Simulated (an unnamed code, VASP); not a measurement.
# Cross-check of Mo2C between VASP and the unnamed code, part 2 of 2

One calculation is typed for both programs; each brings its own data sets. How far apart do they land? The cell is taken from a series of runs on this material, whose earlier steps may have relaxed, scaled, displaced or heated it; both programs get it as it stands.

VASP 6.6.1 and the unnamed code.

So far: Set-up; VASP: zone-centre phonons, PBEsol.

### 3. The unnamed code: zone-centre phonons, PBEsol

Level of this step: the unnamed code beside VASP: Kohn-Sham DFT, plane waves, PBEsol (unnamed code).

The unnamed code runs on its PAW soft_1 files.

The same cell, functional, mesh and smearing now go to the unnamed code, which takes its cutoff from its data sets.

Contents of input.yaml:

```yaml
crystal:
  lattice:
    - [3.1078938734, 0.0, 0.0]
    - [-1.5539469367, 2.6915150466, 0.0]
    - [0.0, 0.0, 28.6]
  atoms:
    - { symbol: C, position: [0.0, 0.0, 0.3496503497] }
    - { symbol: Mo, position: [0.3333333333, 0.6666666667, 0.3869194437] }
    - { symbol: Mo, position: [0.6666666667, 0.3333333333, 0.3123812557] }
  periodic: [true, true, false]
kpoints:
  mp_grid: { grid: [18, 18, 1] }
hamiltonian:
  xc: pbesol
  pseudopotentials: { kind: paw, paw: { folder: soft_1 }, xc_functional: pbe }
scf:
  occupations: { method: methfessel_paxton, width: 0.2 }
output:
  eigenvalues: true
phonons:
  method: dfpt
```

On the command line:

```console
> dft run input.yaml --threads 4 --pin off --max-ram 16384MiB --backend cpu --events-out ev --progress --plain --runs-dir out
```

Numbers of over 12 decimals in the logs are rounded to 6 here.

The log of the run:

```text
Warning: crystal.symmetry: narrowed to the stabiliser of the run's FFT grids — unitary ops 12 → 6. A phonons.method: dfpt run fills in the rows of the dynamical matrix that it does not solve by its symmetry operations, which is exact only for operations that map its FFT grids onto themselves: filled in by any other, the frequencies could depend on the order in which like atoms are typed, or, by more than the grids' own error, on where the crystal sits among the grids' points. Excluded: 6 operations. The run can therefore solve more perturbations, solve them on more k-points, or both, and cost more. [rest of the remark cut]
Engine: dft, aarch64-unknown-linux-gnu
Pseudopotentials: kind: paw
Pseudopotential: C, paw, valence charge 4, recommended cutoff 420 eV (normal), soft_1/C.paw
Pseudopotential: Mo, paw, valence charge 14, recommended cutoff 420 eV (normal), soft_1/Mo.paw
Functional definition: PBEsol
  exchange = pbesol_x
  correlation = pbesol_c
Crystal: 3 atoms, lattice volume = 239.237 Å³
Basis set: ecut = 420 eV, 4631 PW (Γ), exchange–correlation on 48×48×384 points (8 copies of the dense FFT grid, shifted against one another)
Bands: 20, of which v1, the nominal top of the filled ones, is band 16 counted from 1 (15 counted from 0)
Symmetry: 12 space group operations
k-points: 91 of 324 (irreducible under 2 space group operations, time reversal used)
Non-local potential: C, projectors of the file, l = 0: 2, l = 1: 2, l = 2: 1
Non-local potential: Mo, projectors of the file, l = 0: 3, l = 1: 2, l = 2: 2, l = 3: 1
PAW form: soft (Blöchl's): semilocal exchange-correlation on the pseudo side does not see the compensation charge
PAW frozen core: C, regenerated for the run's functional, and the local potential with it (the file was generated under x = pbe(κ = 0.804, μ = 0.219515), c = pbe(β = 0.066725))
PAW frozen core: Mo, regenerated for the run's functional, and the local potential with it (the file was generated under x = pbe(κ = 0.804, μ = 0.219515), c = pbe(β = 0.066725))
PAW one-centre angular grid: C, 110 points (default); XC on 64 Gauss nodes
PAW one-centre angular grid: Mo, 590 points (default); XC on 64 Gauss nodes
Initial density: superposition of atomic densities (neutral atoms: chi_scale 0, normalization atom)
Initial wavefunctions: pseudopotential atomic-orbital guess
Functional: x = pbesol(κ = 0.804, μ = 0.123457), c = pbesol(β = 0.046)
SCF iter   1: F=—  HF=-10044.288478 eV  |F-HF|=—  |Δ(HF+E_count)|=         —  Δρ=6.81e-2  dr2=2.26e1  ethr=3.10e-3  ⟨swp⟩=10.8  Hψ=14511  notcnv=0
preconditioner: auto → LDOS  [metal: Δε(μ)=0.037 eV  Ē_g=7.297 eV  σ=0.200 eV  W_gap=0.16  n_scr=16 (ndim 8)  ℏωp=9.6 eV  f_vac=0.754  D(μ)=3.72/eV (n_scr^D=14)  β→1.0]
SCF iter   2: F=—  HF=-10039.361127 eV  |F-HF|=—  |Δ(HF+E_count)|=    4.93e0  S|Δr|=    0.00e0  Δρ=2.62e-2  dr2=1.57e0  ethr=3.10e-3  ⟨swp⟩=5.2  Hψ=6491  notcnv=0
SCF iter   3: F=—  HF=-10039.112790 eV  |F-HF|=—  |Δ(HF+E_count)|=   2.48e-1  S|Δr|=    0.00e0  Δρ=1.07e-2  dr2=5.07e-1  ethr=3.10e-3  ⟨swp⟩=4.2  Hψ=5715  notcnv=0
SCF iter   4: F=—  HF=-10038.975242 eV  |F-HF|=—  |Δ(HF+E_count)|=   1.38e-1  S|Δr|=    0.00e0  Δρ=2.86e-3  dr2=2.49e-2  ethr=1.58e-3  ⟨swp⟩=3.5  Hψ=4418  notcnv=0
SCF iter   5: F=—  HF=-10038.969617 eV  |F-HF|=—  |Δ(HF+E_count)|=   5.62e-3  S|Δr|=    0.00e0  Δρ=4.67e-4  dr2=1.29e-3  ethr=7.78e-5  ⟨swp⟩=3.8  Hψ=4622  notcnv=0
SCF iter   6: F=—  HF=-10038.969667 eV  |F-HF|=—  |Δ(HF+E_count)|=   4.98e-5  S|Δr|=    0.00e0  Δρ=1.42e-4  dr2=9.10e-5  ethr=4.03e-6  ⟨swp⟩=3.4  Hψ=3879  notcnv=0
SCF iter   7: F=—  HF=-10038.969686 eV  |F-HF|=—  |Δ(HF+E_count)|=   1.87e-5  S|Δr|=    0.00e0  Δρ=5.46e-5  dr2=2.00e-5  ethr=2.84e-7  ⟨swp⟩=3.8  Hψ=4003  notcnv=0
SCF iter   8: F=—  HF=-10038.969685 eV  |F-HF|=—  |Δ(HF+E_count)|=   3.85e-7  S|Δr|=    0.00e0  Δρ=1.60e-5  dr2=1.90e-6  ethr=6.24e-8  ⟨swp⟩=3.2  Hψ=3091  notcnv=0
SCF iter   9: F=—  HF=-10038.969822 eV  |F-HF|=—  |Δ(HF+E_count)|=   1.37e-4  S|Δr|=    0.00e0  Δρ=4.31e-6  dr2=6.85e-8  ethr=5.93e-9  ⟨swp⟩=3.7  Hψ=3805  notcnv=0
SCF iter  10: F=—  HF=-10038.969822 eV  |F-HF|=—  |Δ(HF+E_count)|=   1.02e-7  S|Δr|=    0.00e0  Δρ=6.28e-7  dr2=8.29e-10  ethr=2.14e-10  ⟨swp⟩=3.9  Hψ=4430  notcnv=0
SCF iter  11: F=—  HF=-10038.969822 eV  |F-HF|=—  |Δ(HF+E_count)|=   6.66e-9  S|Δr|=    0.00e0  Δρ=1.37e-7  dr2=5.56e-11  ethr=2.59e-12  ⟨swp⟩=4.2  Hψ=5037  notcnv=0
SCF iter  12: F=-10038.969822 eV  HF=-10038.969822 eV  |F-HF|=2.55e-11  |Δ(HF+E_count)|=  8.13e-10  S|Δr|=    0.00e0  Δρ=3.97e-8  dr2=2.74e-12  ethr=1.00e-12  ⟨swp⟩=15.7  Hψ=16967  notcnv=0
SCF 1 converged in 12 iterations: F = -10038.969822 eV  dr2 = 2.74e-12
  greatest PAW one-centre occupation: 0.999 electrons in one spin orbital (limit 2), on the Mo atom at site 2 (counted from 0), in its partial waves of l = 0
DFPT response loops at Γ: preconditioner auto → none (partly filled bands, converged f_vac=0.756); β = 0.50; Broyden in place of MSR1
SCF converged after 12 iterations
Stability not checked: this state was not tested for a lower state beside it, because cold or Methfessel-Paxton smearing, or corrected tetrahedra, fill the levels in a way that the test cannot read (fill_not_monotonic; see scf.lower_state_search)
Free energy (F): -10038.969822 eV
Harris-Foulkes:  -10038.969822 eV  (|F-HF|=2.55e-11)
Internal energy: -10038.955602 eV  (E = F + TS)
E sigma→0 (E₀):  -10038.966267 eV
Entropy (-TS):   -0.014220 eV (-4.740 meV/atom)
Fermi energy:    -4.722884 eV
--- Per-component energies (eV) ---
  E_band       = -895.155165
  E_kinetic    = 927.442842
  E_local      = -67005.910043  (includes V_loc(G=0)·N_el)
  E_nonlocal   = 325.664096
  E_hartree    = 32839.583553
  E_xc         = -394.151320
  E_vxc        = -492.271255  (∫ρ·V_xc dr)
  E_paw        = -6404.654288  (= ΣΔE_a)
  E_vpaw       = -329.248084  (= ΣTr[D̂ρ^β])
  E_aug_tail   = 0.000117  (compensation charges beyond the density's cutoff)
  E_ewald      = 29672.629740
  E_core_change = 0.439700  (= ΣΔE_core)
  E_smearing   = -0.014220  (= −TS)
  E_closure    = 0.000000  (closes the sum)
  Σ components = -10038.969822   (vs F -10038.969822, Δ=0.00e0)
--- Band table (eV; the first three rows and the last of 91) ---
  k-point 0: bands = [... 12 lower, -6.6513, -6.6513, -5.8345, -5.5860, -5.4826, -4.7372, -4.7372, -3.2935]
  k-point 1: bands = [... 12 lower, -6.7912, -6.6040, -5.8238, -5.5413, -5.4625, -4.8097, -4.7481, -3.2461]
  k-point 2: bands = [... 12 lower, -7.0928, -6.4668, -5.8596, -5.6745, -5.3518, -4.7608, -4.7449, -3.1338]
  k-point 90: bands = [... 12 lower, -7.7778, -7.0619, -6.0457, -4.7461, -4.1538, -3.2890, -2.9377, -2.6875]
--- Phonons (Γ-DFPT): 6 representative perturbations + reference, on 91 of 324 k-points (Σ response iterations 36) ---
  ASR residual: 8.489e-5 → 0.000e0 eV/Å²; symmetrization residual: 9.913e-6 eV/Å²
  The last average, over the group as it would stand without the narrowing to the FFT grids, took up to 4.662e-7 eV/Å² of the zone centre's force constants
  ASR residual per site (eV/Å²): 8.49e-5 2.65e-5 2.82e-5
  Γ frequencies (cm⁻¹): 0.00 0.00 0.00 161.52 161.52 252.87 582.40 613.31 613.31
  non-analytic LO–TO correction: not included (Born effective charges unavailable; polar crystals: no LO–TO splitting at Γ)
```

It took 94 s on 4 threads of Arm Neoverse V2, shared host; peak memory 1.6 GiB.

### 4. Side by side

Known differences besides the potentials themselves: the unnamed code cuts the interaction across the vacuum, VASP repeats the sheet with a dipole correction (LDIPOL); the cutoff is 420 eV in the unnamed code and 600 eV in VASP; the unnamed code makes its cores anew for this functional, VASP keeps those of its PBE data sets. Total energies have different zeros and are not compared.

The two programs side by side:

| quantity | unnamed code | VASP | difference |
| --- | --- | --- | --- |
| frequency 1 of the sorted lists (cm⁻¹) | 0.0 | -564.1 | +564.1 |

That frequency is where the two lists differ most. Here are all the zone-centre modes by rising frequency (cm⁻¹; imaginary ones negative). Three are rigid translations and should lie at zero:

| program | modes |
| --- | --- |
| unnamed code | 0.0, 0.0, 0.0, 161.5, 161.5, 252.9, 582.4, 613.3, 613.3 |
| VASP | -564.1, -0.3, -0.3, 166.5, 166.5, 253.8, 614.3, 614.3, 668.1 |

Not compared: the zone-centre modes one by one (VASP has an acoustic mode far from zero). Where the cell holds vacuum, a pressure given here is an average over it and none of the material.

### 5. Summary of results

| Item | Value |
| --- | --- |
| difference in frequency 1 of the sorted lists (zone-centre phonons, PBEsol) | 564 cm⁻¹ |

The difference in frequency 1 of the sorted lists is 564 cm⁻¹ (zone-centre phonons, PBEsol). What causes the difference of the zone-centre phonons, PBEsol pair stays open here. Such differences can come from data sets, numerical settings and the points named under the comparisons, not from the functional's error against experiment.

### Correction: the dipole correction in a response run

The run discussed here is from an earlier part, so its input isn't shown above.

The input of VASP's phonon run of Mo2C at PBEsol combines linear response (IBRION = 8) with the dipole correction (LDIPOL). VASP doesn't warn of that, but in this version the combination can spoil the modes that move atoms along the normal. The modes show it: a free slab can be moved in any direction at no cost, so three of them must be zero, yet only two lie within 10 cm⁻¹ of zero.

The rerun leaves the dipole correction out. Changes to INCAR:

```diff
-LDIPOL = .TRUE.
-IDIPOL = 3
-DIPOL = 0.5 0.5 0.35
-LVHAR = .TRUE.
-KPAR = 2
+KPAR = 8
```

KPAR shares the k points among the ranks. The runs side by side:

| run | LDIPOL |
| --- | --- |
| first run | on |
| rerun | off |
| finite displacements | on |

The modes in cm⁻¹, with imaginary ones negative and each column sorted, so that a row need not be the same vibration throughout:

| no. | first run | rerun | finite displacements | unnamed code, unchanged |
| --- | --- | --- | --- | --- |
| 1 | -564.1 | -0.3 | 0.0 | 0.0 |
| 2 | -0.3 | -0.3 | 0.0 | 0.0 |
| 3 | -0.3 | -0.2 | 0.0 | 0.0 |
| 4 | 166.5 | 166.5 | 161.7 | 161.5 |
| 5 | 166.5 | 166.5 | 161.7 | 161.5 |
| 6 | 253.8 | 254.2 | 254.5 | 252.9 |
| 7 | 614.3 | 582.9 | 582.9 | 582.4 |
| 8 | 614.3 | 614.3 | 613.7 | 613.3 |
| 9 | 668.1 | 614.3 | 613.7 | 613.3 |

Finite displacements (IBRION = 6) are an independent check, and do work with the dipole correction. Row by row, the rerun and that check differ by at most 4.9 cm⁻¹. Differences are taken before rounding. The first run was on 2 MPI ranks of Intel Xeon Platinum 8488C (Sapphire Rapids), shared host. The new runs used another build of VASP 6.6.1, on 8 MPI ranks of AMD EPYC (Zen 5) in a virtual machine, shared host.

Row by row, the first run and the rerun differ most at no. 1 (-564.1 against -0.3 cm⁻¹), no. 7 (614.3 against 582.9 cm⁻¹) and no. 9 (668.1 against 614.3 cm⁻¹). Row by row, the rerun and the unnamed code differ by at most 5.0 cm⁻¹. The new values replace the first ones. The other numbers above are still those of the first settings.

[Lines on the potential files, build, host, timing and source positions are cut from VASP's logs without a mark.]

[Logs are printed without paths, hosts, clocks, repeated set-up lines and the standing remarks that a program may print on its own settings, such as how far it seeks lower states.]

[Hosts, paths, dates, database ids (printed as entryN), source tags and the programs' standing remarks are cut or masked in the printed files.]

[VASP runs that did not converge can be left out without a line of their own.]
